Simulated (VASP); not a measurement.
# TaAs: convergence with the k-mesh and smearing

How sensitive are energy, pressure and forces of TaAs to the k-mesh and smearing? The atoms are off their equilibrium sites, so that forces can be compared too. The series runs use PBEsol. The k-mesh tried: 2 2 1; 3 3 2; 4 4 2; 5 5 3; 6 6 4; 8 8 5; 10 10 6; 12 12 7. The smearing tried: ISMEAR = 0, SIGMA = 0.01; ISMEAR = 0, SIGMA = 0.05; ISMEAR = 0, SIGMA = 0.1; ISMEAR = 0, SIGMA = 0.2; ISMEAR = 0, SIGMA = 0.5; ISMEAR = 2, SIGMA = 0.01; ISMEAR = 2, SIGMA = 0.05; ISMEAR = 2, SIGMA = 0.1; ISMEAR = 2, SIGMA = 0.2; ISMEAR = 2, SIGMA = 0.5; ISMEAR = -5. The atoms of the start are displaced at random from the sites of a I4_1md cell.

Main program and level: VASP 6.6.1; PBEsol; plane waves and PAW (Ta_pv, As).

## (1) The structure

It takes space group P1 (No. 1, triclinic). Conventional cell: a = 3.444 Å, b = 3.444 Å, c = 6.353 Å, α = 105.72°, β = 105.72°, γ = 90.00°. Nearest to Ta lie 6 As at 2.59 to 2.65 Å. Nearest to Ta lie 6 As at 2.58 to 2.64 Å. Nearest to As lie 6 Ta at 2.58 to 2.65 Å. Nearest to As lie 6 Ta at 2.60 to 2.64 Å. Farther neighbours are not listed.

As a file:

```xyz
4
Lattice="0.0000 -3.4436 0.0000 -3.4436 0.0000 0.0000 1.7218 -1.7218 -5.8679" Properties=species:S:1:pos:R:3 pbc="T T T"
Ta   -0.0391   -1.7361   -0.0260
Ta    0.0042   -3.4671   -2.9572
As   -0.0269   -1.6994   -4.9196
As   -1.7479   -1.7390   -1.9900
```

## (2) K-mesh: 2 2 1

The sum over the zone converges with the mesh, fast for insulators and slowly for metals. PBEsol restores the gradient expansion of exchange and is tuned for the cells of solids.

INCAR reads:

```
SYSTEM = TaAs
PREC = Accurate
ENCUT = 400
EDIFF = 1E-06
NELM = 100
ISMEAR = -1
SIGMA = 0.05
LREAL = .FALSE.
ALGO = Normal
GGA = PS
NBANDS = 22
LASPH = .TRUE.
LORBIT = 11
LWAVE = .FALSE.
LCHARG = .FALSE.
NCORE = 4
ISIF = 2
```

POSCAR reads:

```
TaAs
1.0
    0.0000000000     -3.4436267244      0.0000000000
   -3.4436267244      0.0000000000      0.0000000000
    1.7218133622     -1.7218133622     -5.8679415361
Ta As
2 2
Direct
    0.5019470000      0.0135720000      0.0044260000
    0.7548230000      0.2507650000      0.5039650000
    0.0743110000      0.4270100000      0.8383800000
    0.3354340000      0.6771520000      0.3391260000
```

KPOINTS reads:

```
Automatic mesh
0
Gamma
2 2 1
0 0 0
```

Potentials, in the order of the species: Ta_pv and As (PBE family, release 64).

Started as:

```bash
> mpirun -np 4 vasp_std
```

The program printed:

```text
[banner, memory and clock lines left out]
running    4 mpi-ranks, on    1 nodes
 distrk:  each k-point on    4 cores,    1 groups
 distr:  one band on    4 cores,    1 groups

 POSCAR found type information on POSCAR TaAs
 POSCAR found :  2 types and       4 ions
|                                                                             |
|               ----> ADVICE to this user running VASP <----                  |
|                                                                             |
|     You enforced a specific xc type in the INCAR file but a different       |
|     [... a line on the potential file left out ...]
|     I HOPE YOU KNOW WHAT YOU ARE DOING!                                     |
|                                                                             |

 LDA part: xc-table for (Slater+PW92), standard interpolation
|                                                                             |
|           W    W    AA    RRRRR   N    N  II  N    N   GGGG   !!!           |
|           W    W   A  A   R    R  NN   N  II  NN   N  G    G  !!!           |
|           W    W  A    A  R    R  N N  N  II  N N  N  G       !!!           |
|           W WW W  AAAAAA  RRRRR   N  N N  II  N  N N  G  GGG   !            |
|           WW  WW  A    A  R   R   N   NN  II  N   NN  G    G                |
|           W    W  A    A  R    R  N    N  II  N    N   GGGG   !!!           |
|                                                                             |
|     Your reciprocal lattice and k-lattice belong to different lattice       |
|     classes:                                                                |
|                                                                             |
|        The reciprocal lattice is body-centered tetragonal,                  |
|        whereas your k-lattice is base-centered monoclinic.                  |
|                                                                             |
|     Results are often still useful ...                                      |
|                                                                             |

 POSCAR, INCAR and KPOINTS ok, starting setup
 FFT: planning ... GRIDC
 FFT: planning ... GRID_SOFT
 FFT: planning ... GRID
 WAVECAR not read
 entering main loop
       N       E                     dE             d eps       ncg     rms          rms(c)
DAV:   1     0.208360199173E+03    0.20836E+03   -0.14557E+04   176   0.114E+03
DAV:   2    -0.295032464102E+02   -0.23786E+03   -0.22666E+03   208   0.331E+02
DAV:   3    -0.386813067303E+02   -0.91781E+01   -0.89771E+01   212   0.583E+01
DAV:   4    -0.388790970399E+02   -0.19779E+00   -0.19637E+00   226   0.799E+00
DAV:   5    -0.388825251476E+02   -0.34281E-02   -0.34221E-02   206   0.873E-01    0.216E+01
DAV:   6    -0.368971813328E+02    0.19853E+01   -0.63813E+00   214   0.147E+01    0.892E+00
DAV:   7    -0.367695067385E+02    0.12767E+00   -0.53411E-01   228   0.452E+00    0.260E+00
DAV:   8    -0.367494190938E+02    0.20088E-01   -0.53513E-02   210   0.123E+00    0.322E-01
DAV:   9    -0.367487909050E+02    0.62819E-03   -0.50597E-03   226   0.510E-01    0.159E-01
DAV:  10    -0.367487215648E+02    0.69340E-04   -0.45222E-04   216   0.191E-01    0.809E-02
DAV:  11    -0.367487096540E+02    0.11911E-04   -0.33047E-04   222   0.123E-01    0.261E-02
DAV:  12    -0.367487024670E+02    0.71869E-05   -0.28267E-05   214   0.360E-02    0.868E-03
DAV:  13    -0.367487019529E+02    0.51415E-06   -0.23248E-06   166   0.967E-03
   1 F= -.36748702E+02 E0= -.36740454E+02  d E =-.164963E-01
```

It took 1.8 s on 4 MPI ranks of AMD EPYC 9R45, shared host; peak memory 0.34 GiB.

Lines that name or quote the potential files are left out of all logs, and their timing lines are given in words.

OUTCAR, selected parts (step 2):

```text
ion  position               nearest neighbor table
   1  0.502  0.014  0.004-   3 2.59   4 2.60   3 2.61   4 2.62   3 2.64   3 2.65   2 3.38   2 3.40
                             2 3.40   2 3.43
   2  0.755  0.251  0.504-   3 2.58   4 2.60   4 2.60   4 2.64   3 2.64   4 2.64   1 3.38   1 3.40
                             1 3.40   1 3.43
   3  0.074  0.427  0.838-   2 2.58   1 2.59   1 2.61   1 2.64   2 2.64   1 2.65
   4  0.335  0.677  0.339-   2 2.60   1 2.60   2 2.60   1 2.62   2 2.64   2 2.64

  LATTYP: Found a body centered tetragonal cell.
 ALAT       =     3.4436267244
 C/A-ratio  =     3.4080009279

 Subroutine GETGRP returns: Found  1 space group operations
 (whereof  1 operations were pure point group operations)

The static configuration has the point symmetry C_1 .

 Found      4 irreducible k-points:

   k-points           NKPTS =      4   k-points in BZ     NKDIM =      4   number of bands    NBANDS=     22

   dimension x,y,z NGX =    24 NGY =   24 NGZ =   42
   dimension x,y,z NGXF=    48 NGYF=   48 NGZF=   84

   ENCUT  =  400.0 eV  29.40 Ry    5.42 a.u.   5.62  5.62 10.36*2*pi/ulx,y,z

   NELECT =      32.0000    total number of electrons

 k-points in reciprocal lattice and weights: Automatic mesh
   0.00000000  0.00000000  0.00000000       0.250
   0.50000000  0.00000000 -0.00000000       0.250
   0.00000000  0.50000000  0.00000000       0.250
   0.50000000  0.50000000  0.00000000       0.250

 average (electrostatic) potential at core
       1 -36.2001       2 -36.1981       3 -47.4882       4 -47.4952

 E-fermi :   6.7951

 k-point     1 :       0.0000    0.0000    0.0000
  band No.  band energies     occupation
    ...
     12       4.4188      2.00000
     13       4.4866      2.00000
     14       4.8563      2.00000
     15       5.2158      2.00000
     16       5.2334      2.00000
     17       7.6333      0.00000
     18       8.2782      0.00000
     19       9.1745      0.00000
     20       9.8844      0.00000
     21       9.9168      0.00000
    ...

 k-point     2 :       0.5000    0.0000   -0.0000
  band No.  band energies     occupation
    ...
     12       3.4145      2.00000
     13       4.3467      2.00000
     14       4.4975      2.00000
     15       5.1878      2.00000
     16       6.6365      1.91957
     17       6.9560      0.07705
     18       8.1588      0.00000
     19       9.0099      0.00000
     20       9.2207      0.00000
     21       9.7606      0.00000
    ...

 k-point     3 :       0.0000    0.5000    0.0000
  band No.  band energies     occupation
    ...
     12       3.4426      2.00000
     13       4.3336      2.00000
     14       4.5484      2.00000
     15       5.2101      2.00000
     16       6.6335      1.92415
     17       6.9545      0.07923
     18       8.0942      0.00000
     19       8.9516      0.00000
     20       9.2514      0.00000
     21       9.7465      0.00000
    ...

  Total       -2.3375625     -2.2461091      4.0047025     -0.3320231     -0.5323586      1.0002108
  in kB      -53.8215113    -51.7158323     92.2067936     -7.6447082    -12.2573606     23.0294847
  external PRESSURE =      -4.4435167 kB  Pullay stress =       0.0000000 kB

  energy-cutoff  :      400.00
  volume of cell :       69.59
      direct lattice vectors                 reciprocal lattice vectors
     0.000000000 -3.443626724  0.000000000     0.000000000 -0.290391520  0.085208756
    -3.443626724  0.000000000  0.000000000    -0.290391520  0.000000000 -0.085208756
     1.721813362 -1.721813362 -5.867941536     0.000000000  0.000000000 -0.170417512

 POSITION                                       TOTAL-FORCE (eV/Angst)
 -----------------------------------------------------------------------------------
     -0.03912     -1.73614     -0.02597         0.606297      0.325808     -0.015874
      0.00419     -3.46706     -2.95724        -0.462550     -0.172344     -0.141266
     -0.02693     -1.69943     -4.91956         0.079694      0.021894      0.047148
     -1.74795     -1.73902     -1.98997        -0.223441     -0.175358      0.109992
 -----------------------------------------------------------------------------------
    total drift:                                0.000053     -0.000195     -0.000242

  FREE ENERGIE OF THE ION-ELECTRON SYSTEM (eV)
  ---------------------------------------------------
  free  energy   TOTEN  =       -36.7487019529 eV

  energy  without entropy=      -36.7322056066  energy(sigma->0) =      -36.74045378

 total charge
# of ion       s       p       d       tot
------------------------------------------
    1        0.267   6.172   2.376   8.814
    2        0.267   6.173   2.378   8.817
    3        1.177   1.717   0.076   2.969
    4        1.177   1.717   0.076   2.970
--------------------------------------------------
tot          2.887  15.778   4.906  23.570

[... 1 further part left out ...]
```

The gap is read on the k-mesh alone, so it is an upper bound where the band edges lie off the mesh. Spin-orbit coupling is off here; with elements this heavy it splits and shifts levels by tenths of an eV or more. The PAW data sets were made with PBE, which is usual practice but a small mismatch for other functionals.

This step gave:

```
SCF cycles                     : 13
electrons                      : 32
bands                          : 22
irreducible k-points           : 4
symmetry operations            : 1
free energy (TOTEN)            : -36.75 eV
energy at zero smearing        : -36.74 eV
Fermi energy                   : 6.795 eV
pressure                       : -0.4444 GPa
metallic                       : no
valence top at k               : 0.5, 0, 0
conduction bottom at k         : 0, 0.5, 0
least direct gap at k          : 0.5, 0, 0
gap on the k-mesh              : 0.3180 eV
least direct gap on the k-mesh : 0.3195 eV
```

The series starts at -9.1851 eV an atom and -0.44 GPa, after 13 cycles in 1.8 s.

## (3) K-mesh: 3 3 2

Changes to INCAR since step 2:

```diff
@@ -15,3 +15,4 @@
 LCHARG = .FALSE.
-NCORE = 4
+KPAR = 2
+NCORE = 2
 ISIF = 2
```

POSCAR is that of step 2.

KPOINTS reads:

```
Automatic mesh
0
Gamma
3 3 2
0 0 0
```

Started as:

```bash
> mpirun -np 4 vasp_std
```

The program printed:

```text
[banner, memory and clock lines left out]
running    4 mpi-ranks, on    1 nodes
[...]
[... a notice as in an earlier step ...]

 LDA part: xc-table for (Slater+PW92), standard interpolation
 [... a notice as in an earlier step ...]

 POSCAR, INCAR and KPOINTS ok, starting setup
[...]
entering main loop
       N       E                     dE             d eps       ncg     rms          rms(c)
DAV:   1     0.207432826036E+03    0.20743E+03   -0.14574E+04   440   0.116E+03
DAV:   2    -0.298663983162E+02   -0.23730E+03   -0.22849E+03   502   0.332E+02
DAV:   3    -0.391497047748E+02   -0.92833E+01   -0.90791E+01   554   0.597E+01
DAV:   4    -0.392911467663E+02   -0.14144E+00   -0.14066E+00   564   0.703E+00
[...]
DAV:  12    -0.374069794503E+02    0.36443E-05   -0.84841E-06   548   0.219E-02    0.739E-03
DAV:  13    -0.374069783706E+02    0.10797E-05   -0.16998E-06   386   0.102E-02    0.722E-04
DAV:  14    -0.374069782970E+02    0.73656E-07   -0.13571E-07   310   0.252E-03
   1 F= -.37406978E+02 E0= -.37400280E+02  d E =-.133956E-01
```

Elapsed: 2.6 s, on 4 MPI ranks; peak memory 0.45 GiB; 7.9 s of CPU time.

From OUTCAR (step 3):

```text
  Total       -0.4183639     -0.4245549     -1.8790335      0.0356674      0.1125729      0.2731080
  in kB       -9.6326746     -9.7752202    -43.2640509      0.8212282      2.5919492      6.2882117
  external PRESSURE =     -20.8906486 kB  Pullay stress =       0.0000000 kB

 POSITION                                       TOTAL-FORCE (eV/Angst)
 -----------------------------------------------------------------------------------
     -0.03912     -1.73614     -0.02597         0.438891      0.237446      0.104534
      0.00419     -3.46706     -2.95724        -0.323360      0.096974      0.055528
     -0.02693     -1.69943     -4.91956        -0.194891     -0.428975     -0.122360
     -1.74795     -1.73902     -1.98997         0.079359      0.094556     -0.037702
 -----------------------------------------------------------------------------------
    total drift:                                0.000012      0.000129     -0.000024

  FREE ENERGIE OF THE ION-ELECTRON SYSTEM (eV)
  ---------------------------------------------------
  free  energy   TOTEN  =       -37.4069782970 eV

  energy  without entropy=      -37.3935826983  energy(sigma->0) =      -37.40028050

[... 1 part as in an earlier step ...]

[... 2 further parts left out ...]
[key lines of the parts left out:]
E-fermi :   6.8502
```

Against the run before the energy moves by -164.96 meV an atom and the pressure by -1.64 GPa, after 14 cycles in 2.6 s.

## (4) K-mesh: 4 4 2

Changes to INCAR since step 3:

```diff
@@ -15,4 +15,3 @@
 LCHARG = .FALSE.
-KPAR = 2
-NCORE = 2
+KPAR = 4
 ISIF = 2
```

POSCAR is that of step 3.

KPOINTS reads:

```
Automatic mesh
0
Gamma
4 4 2
0 0 0
```

Started as:

```bash
> mpirun -np 4 vasp_std
```

The program printed:

```text
[banner, memory and clock lines left out]
running    4 mpi-ranks, on    1 nodes
[...]
[... a notice as in an earlier step ...]

 LDA part: xc-table for (Slater+PW92), standard interpolation
 [... a notice as in an earlier step ...]

 POSCAR, INCAR and KPOINTS ok, starting setup
[...]
entering main loop
       N       E                     dE             d eps       ncg     rms          rms(c)
DAV:   1     0.211279206262E+03    0.21128E+03   -0.14686E+04   896   0.116E+03
DAV:   2    -0.302176265934E+02   -0.24150E+03   -0.23204E+03  1032   0.332E+02
DAV:   3    -0.392823817645E+02   -0.90648E+01   -0.88453E+01  1098   0.591E+01
DAV:   4    -0.394502626910E+02   -0.16788E+00   -0.16663E+00  1090   0.769E+00
[...]
DAV:  12    -0.375487476596E+02    0.47801E-05   -0.15040E-05  1066   0.299E-02    0.887E-03
DAV:  13    -0.375487461374E+02    0.15222E-05   -0.34807E-06   862   0.127E-02    0.855E-04
DAV:  14    -0.375487460630E+02    0.74323E-07   -0.14194E-07   596   0.274E-03
   1 F= -.37548746E+02 E0= -.37537168E+02  d E =-.231564E-01
```

Elapsed: 4.4 s, on 4 MPI ranks; peak memory 0.56 GiB; 15 s of CPU time.

From OUTCAR (step 4):

```text
  Total       -1.2819307     -1.4225728     -0.6267789      0.0349151      0.1150361      0.3689706
  in kB      -29.5159806    -32.7542117    -14.4313534      0.8039079      2.6486636      8.4954123
  external PRESSURE =     -25.5671819 kB  Pullay stress =       0.0000000 kB

 POSITION                                       TOTAL-FORCE (eV/Angst)
 -----------------------------------------------------------------------------------
     -0.03912     -1.73614     -0.02597         0.299021      0.224644      0.101754
      0.00419     -3.46706     -2.95724        -0.311879      0.214599      0.067791
     -0.02693     -1.69943     -4.91956        -0.117169     -0.460610     -0.128106
     -1.74795     -1.73902     -1.98997         0.130027      0.021368     -0.041438
 -----------------------------------------------------------------------------------
    total drift:                               -0.000021      0.000190     -0.000040

  FREE ENERGIE OF THE ION-ELECTRON SYSTEM (eV)
  ---------------------------------------------------
  free  energy   TOTEN  =       -37.5487460630 eV

  energy  without entropy=      -37.5255896397  energy(sigma->0) =      -37.53716785

[... 1 part as in an earlier step ...]

[... 2 further parts left out ...]
[key lines of the parts left out:]
E-fermi :   6.8430
```

Against the run before the energy moves by -34.22 meV an atom and the pressure by -0.47 GPa, after 14 cycles in 4.4 s.

## (5) K-mesh: 5 5 3

INCAR is that of step 4.

POSCAR is that of step 4.

KPOINTS reads:

```
Automatic mesh
0
Gamma
5 5 3
0 0 0
```

Started as:

```bash
> mpirun -np 4 vasp_std
```

The program printed:

```text
[... set-up lines as in an earlier step ...]
 entering main loop
       N       E                     dE             d eps       ncg     rms          rms(c)
DAV:   1     0.207598393092E+03    0.20760E+03   -0.14567E+04  1680   0.115E+03
DAV:   2    -0.303878014677E+02   -0.23799E+03   -0.22788E+03  1930   0.330E+02
DAV:   3    -0.393761749200E+02   -0.89884E+01   -0.87584E+01  2104   0.589E+01
DAV:   4    -0.395409122014E+02   -0.16474E+00   -0.16403E+00  2068   0.751E+00
[...]
DAV:  12    -0.376572136319E+02    0.40428E-05   -0.13635E-05  2086   0.281E-02    0.830E-03
DAV:  13    -0.376572122031E+02    0.14288E-05   -0.29051E-06  1608   0.119E-02    0.780E-04
DAV:  14    -0.376572121328E+02    0.70321E-07   -0.11276E-07  1100   0.245E-03
   1 F= -.37657212E+02 E0= -.37655480E+02  d E =-.346495E-02
```

Elapsed: 7.4 s, on 4 MPI ranks; peak memory 0.62 GiB.

From OUTCAR (step 5):

```text
  Total       -1.2403291     -1.2183355     -1.3648099      0.0149952      0.0414873      0.3950545
  in kB      -28.5581185    -28.0517250    -31.4242437      0.3452593      0.9552291      9.0959844
  external PRESSURE =     -29.3446958 kB  Pullay stress =       0.0000000 kB

 POSITION                                       TOTAL-FORCE (eV/Angst)
 -----------------------------------------------------------------------------------
     -0.03912     -1.73614     -0.02597         0.262742      0.277612      0.049484
      0.00419     -3.46706     -2.95724        -0.359184      0.275547      0.013340
     -0.02693     -1.69943     -4.91956        -0.085392     -0.535339     -0.071217
     -1.74795     -1.73902     -1.98997         0.181834     -0.017820      0.008394
 -----------------------------------------------------------------------------------
    total drift:                               -0.000008      0.000161     -0.000059

  FREE ENERGIE OF THE ION-ELECTRON SYSTEM (eV)
  ---------------------------------------------------
  free  energy   TOTEN  =       -37.6572121328 eV

  energy  without entropy=      -37.6537471857  energy(sigma->0) =      -37.65547966

[... 1 part as in an earlier step ...]

[... 2 further parts left out ...]
[key lines of the parts left out:]
E-fermi :   6.7956
```

Against the run before the energy moves by -29.58 meV an atom and the pressure by -0.38 GPa, after 14 cycles in 7.4 s.

## Correction: a gap that belongs to the k points

The gap of the single point in step 2 is read on a 2×2×1 mesh. That only samples the bands. Where the band edges lie between the points the gap comes out too wide, and bands that touch or cross can seem to have a gap. VASP doesn't warn of that.

Below, "first run" is the single point in step 2. The reruns are single points on the cell at which that run ended, with a narrow smearing, on meshes that are multiples of six and so hold the zone's halves and thirds. Changes from the first run's INCAR to the rerun's:

```diff
-ISMEAR = -1
+ISMEAR = 0
-SIGMA = 0.05
+SIGMA = 0.01
```

The rerun's KPOINTS:

```
Automatic mesh
0
Gamma
18 18 12
0 0 0
```

Started by `mpirun -np 4 vasp_std`, the last run ends with:

```text
DAV:  12    -0.376966455178E+02    0.45299E-05   -0.13676E-05106260   0.288E-02    0.833E-03
DAV:  13    -0.376966439956E+02    0.15222E-05   -0.32133E-06 80238   0.125E-02    0.736E-04
DAV:  14    -0.376966439459E+02    0.49684E-07   -0.12980E-07 52342   0.266E-03
   1 F= -.37696644E+02 E0= -.37696638E+02  d E =-.126167E-04
```

The runs side by side ("none" means an overlap, or a gap under 0.02 eV):

| run | k mesh | gap (eV) | wall time |
| --- | --- | --- | --- |
| first run | 2×2×1 | 0.318 | 1.8 s on 4 ranks |
| the same again | 2×2×1 | 0.318 | 2.4 s on 4 ranks |
| test | 12×12×6 | none | 1.7 min on 4 ranks |
| rerun | 18×18×12 | none | 8.4 min on 4 ranks |

The first run was on 4 MPI ranks of AMD EPYC 9R45 (Zen 5), shared host. The later ones used another build of VASP 6.6.1, on AMD EPYC (Zen 4) in virtual machines on shared hosts.

The gap of 0.318 eV came from the sampling. With PBEsol, this cell of TaAs has none above 0.02 eV: its bands overlap, touch or nearly touch, so at this level it is a metal or semimetal for practical purposes. Where the text above gives it a gap or calls it not metallic, that holds for the sampled points alone. Any other gap in this study is an upper bound in the same way, and wasn't redone in this section.

[end of part 1 of 4]

[Lines on the potential files, build, host, timing and source positions are cut from VASP's logs without a mark.]

[Logs are printed without paths, hosts, clocks, repeated set-up lines and the standing remarks that a program may print on its own settings, such as how far it seeks lower states.]

[Hosts, paths, dates, database ids (printed as entryN), source tags and the programs' standing remarks are cut or masked in the printed files.]

[In band tables of VASP the shares of atoms and orbitals are scaled to a sum of 1 inside the atoms' spheres.]
